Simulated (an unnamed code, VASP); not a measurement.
One calculation of SbBr, two programs

```
CELL_PARAMETERS angstrom
4.56051 0.00000 0.00000
0.00000 4.56051 0.00000
0.00000 0.00000 5.76260
ATOMIC_POSITIONS crystal
Sb 0.00000 0.50000 0.23510
Sb 0.50000 0.00000 0.76490
Br 0.00000 0.00000 0.00000
Br 0.50000 0.50000 0.00000
```

Alike in both runs: task relaxation of cell and atoms; functional PBE; k mesh 4 × 4 × 4; occupations gaussian, width 0.1 eV; no spin polarisation.

```csv
,VASP,unnamed code
version,VASP 6.6.1,unnamed code
potentials or method,"VASP PAW PBE potentials, release 64 (Sb_d_GW, Br)","scalar-relativistic, plane waves, PAW"
plane-wave cutoff (eV),500,420
valence electrons in the cell,44,44
```

```tsv
	VASP	unnamed code	unnamed code less VASP
gap on the k mesh at the Fermi level, each at its own relaxed structure (eV)	none	none	-
relaxed volume (Å³/atom)	31.56	27.98	-3.573
relaxed length of the cell vector where the two differ most in proportion (Å)	3.550	5.029	+1.4789
```

A gap of «none» marks a metal or a gap that the smearing closes. One of these differences is far larger than is usual between the two programs; its cause wasn't traced.

Spin-orbit coupling is off throughout. Noted on VASP's run: too few bands were computed for a metal, which may touch its energy and stress.

How long it took:

|  | VASP | unnamed code |
| --- | --- | --- |
| wall time | not given | 39 s |
| run on | 1 core | 1 thread |
| processor | AMD EPYC 7R13 (Zen 3) | Intel Xeon Platinum 8488C (Sapphire Rapids) |
| launch command | `mpirun -np 1 vasp_std > vasp.out` | `dft run input.yaml --threads 1 --pin off --max-ram 2560MiB --backend cpu --events-out ev --progress --plain --runs-dir out` |

Each run was timed once on a shared host, so it is rough. The unnamed code's time covers its whole relaxation, of 10 steps. The unnamed code was a development build. These times show the scale of the cost.

A closer look at the VASP input:

The output of the VASP run above holds a warning:

```
Your highest band is occupied at some k-points! Unless you are
performing a calculation for an insulator or semiconductor, without
unoccupied bands, you have included TOO FEW BANDS!! Please increase
the parameter NBANDS in file INCAR to ensure that the highest band
is unoccupied at all k-points. It is always recommended to include
a few unoccupied bands to accelerate the convergence of
molecular-dynamics runs (even for insulators or semiconductors),
since the presence of unoccupied bands improves wavefunction
prediction and helps to suppress 'band-crossings'.
```

With 26 bands the highest one wasn't always empty. A run without an empty band can't tell whether further states should be occupied, and if they should, its results are off.

The run was repeated with this line in the INCAR, all else as before:

```
NBANDS = 37
```

The warning no longer appears.

|  | first run | second run |
| --- | --- | --- |
| relaxed volume per atom (Å³) | 31.56 | 31.65 |
| relaxed length of the third cell vector (Å) | 3.550 | 3.550 |

Here the values hardly move, which could only be known by checking.

Both runs used VASP 6.6.1, the later one in a build with local bug fixes.
